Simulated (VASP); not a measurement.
# InP: supercell bands unfolded

InP, F-43m (no. 216), 8 atoms in the cell. PBE, bands of a supercell unfolded onto the primitive cell; PAW potentials In_d, P (PBE set).

## Input

INCAR.step1:
```
PREC     = Accurate       # precision mode
ENCUT    = 450            # plane-wave cutoff, eV
EDIFF    = 1E-6           # SCF threshold, eV
ISMEAR   = 0              # smearing method
SIGMA    = 0.02           # smearing width, eV
LASPH    = T              # aspherical terms in the spheres
LREAL    = F              # projectors in reciprocal space
ALGO     = Normal         # electronic algorithm
NELM     = 120            # most SCF steps
LWAVE    = F              # write WAVECAR
LCHARG   = F              # write CHGCAR
NBANDS   = 16             # bands
KPAR     = 2            
GGA      = PE             # functional
```

INCAR.step2, as INCAR.step1 but for:
```
- LREAL = F
- LWAVE = F
- NBANDS = 16
- KPAR = 2
+ LREAL = Auto
+ LWAVE = T
+ NBANDS = 46
+ NCORE = 4
```

INCAR.step3, as INCAR.step2 but for:
```
- NELM = 120
- LWAVE = T
- NCORE = 4
+ NELM = 3
+ ISTART = 1
+ LWAVE = F
+ LKPROJ = T
+ NPAR = 1
```

KPOINTS.step1:
```
k-points
0
Gamma
  10 10 5
```

KPOINTS.step2:
```
k-points
0
Gamma
  5 5 5
```

POSCAR.prim:
```
InP
1.0
    0.0000000000      2.9305000000      2.9305000000
    2.9305000000      0.0000000000      2.9305000000
    2.9305000000      2.9305000000      0.0000000000
In P
1 1
Direct
    0.0000000000      0.0000000000      0.0000000000
    0.7500000000      0.7500000000      0.7500000000
```

POSCAR.step1:
```
InP
1.0
    0.0000000000      2.9305000000      2.9305000000
    2.9305000000      0.0000000000      2.9305000000
    2.9305000000      2.9305000000      0.0000000000
In P
1 1
Direct
    0.0000000000      0.0000000000      0.0000000000
    0.7500000000      0.7500000000      0.7500000000
```

POSCAR.step2:
```
InP
1.0
    0.0000000000      5.8610000000      5.8610000000
    5.8610000000      0.0000000000      5.8610000000
    2.9305000000      2.9305000000      0.0000000000
In P
4 4
Direct
    0.0000000000      0.0000000000      0.0000000000
    0.0000000000      0.5000000000      0.0000000000
    0.5000000000      0.0000000000      0.0000000000
    0.5000000000      0.5000000000      0.0000000000
    0.3750000000      0.3750000000      0.7500000000
    0.3750000000      0.8750000000      0.7500000000
    0.8750000000      0.3750000000      0.7500000000
    0.8750000000      0.8750000000      0.7500000000
```

Commands (each step's output is kept before the next begins):
```
cat potpaw_PBE.64/In_d/POTCAR potpaw_PBE.64/P/POTCAR > POTCAR
cp INCAR.step1 INCAR
cp KPOINTS.step1 KPOINTS
cp POSCAR.step1 POSCAR
mpirun -np 4 vasp_std > vasp.out
rm WAVECAR CHG
cp INCAR.step2 INCAR
cp KPOINTS.step2 KPOINTS
cp POSCAR.step2 POSCAR
mpirun -np 4 vasp_std > vasp.out
cp INCAR.step3 INCAR
mpirun -np 1 vasp_std > vasp.out
```

## Result

- Gap after unfolding (eV): 0.71
- Smallest direct gap after unfolding (eV): 0.71
- Mean change of the direct gaps against the primitive cell (eV): -0.001

Levels next to the gap by k point of the primitive cell, with the weight of each level there (of the pseudo-orbitals, which aren't normalised, so it needn't be 1 for a state of one k point):

| k point | Highest filled (eV) | Weight | Lowest empty (eV) | Weight | Gap there in the primitive cell (eV) |
|---|---|---|---|---|---|
| (0, 0, 0) | 5.19 | 1.01 | 5.90 | 1.31 | 0.71 |
| (0.1, 0, 0) | 5.07 | 1.01 | 6.69 | 1.22 | 1.62 |
| (0.1, 0.1, 0) | 4.84 | 1.01 | 7.05 | 1.20 | 2.21 |
| (-0.1, 0.1, 0) | 5.05 | 1.01 | 7.26 | 1.21 | 2.21 |
| (0.2, 0, 0) | 4.79 | 1.02 | 7.02 | 1.21 | 2.24 |
| (-0.3, 0, 0) | 4.50 | 1.02 | 6.90 | 1.20 |  |
| (-0.4, 0, 0) | 4.29 | 1.03 | 6.75 | 1.20 |  |
| (-0.5, 0, 0) | 4.22 | 1.03 | 6.69 | 1.20 | 2.47 |
| (-0.2, 0.1, 0) | 4.80 | 1.02 | 7.53 | 1.20 | 2.74 |
| (-0.3, 0.1, 0) | 4.47 | 1.02 | 7.43 | 1.18 | 2.96 |
| (0.2, 0.1, 0) | 4.58 | 1.03 | 7.56 | 1.19 | 2.98 |
| (-0.4, 0.1, 0) | 4.20 | 1.03 | 7.32 | 1.18 | 3.12 |
| (0.1, -0.5, 0) | 4.05 | 1.03 | 7.30 | 1.18 |  |
| (0.3, 0.1, 0) | 4.23 | 1.04 | 7.55 | 1.18 | 3.32 |
| (0.4, 0.1, 0) | 4.06 | 1.03 | 7.40 | 1.17 | 3.34 |
| (-0.2, 0.2, 0) | 4.54 | 1.02 | 8.10 | 1.19 | 3.56 |
| (0.3, 0.1, 0.2) | 4.46 | 1.03 | 8.07 | 1.19 | 3.60 |
| (0.2, 0.2, 0) | 4.13 | 1.02 | 7.99 | 1.11 | 3.86 |
| (-0.3, -0.3, 0) | 3.47 | 1.03 | 7.39 | 1.06 |  |
| (-0.3, 0.2, 0) | 4.17 | 1.03 | 8.10 | 1.15 | 3.93 |

Limits: spin-orbit coupling is left out, which changes bands, gaps and masses where heavy elements take part.

VASP 6.6.1 took 118 s on 4 cores (Intel Xeon 6975P-C (Granite Rapids)), a shared host.

Checking the settings:

The output of the VASP run above holds a warning:

```
You have a (more or less) 'small supercell' and for smaller cells
it is recommended to use the reciprocal-space projection scheme!
The real-space optimization is not efficient for small cells and it
is also less accurate ...
Therefore, set LREAL=.FALSE. in the INCAR file.
```

LREAL = Auto evaluates the projectors on a real-space grid. That approximation is meant to save time in large cells, and LREAL = .FALSE. avoids its error.

So the calculation was run again with this line in the INCAR, all else as before:

```
LREAL = .FALSE.
```

The warning no longer appears.

|  | first run | second run |
| --- | --- | --- |
| pressure (GPa) | 3.34 | 3.32 |
| gap on the k mesh (eV) | 0.71 | 0.71 |

Here the values hardly move, which could only be known by checking.

Both runs used VASP 6.6.1, the later one in a build with local bug fixes. The second took 274 s on one core of an Intel Xeon Platinum 8375C, on a shared host.
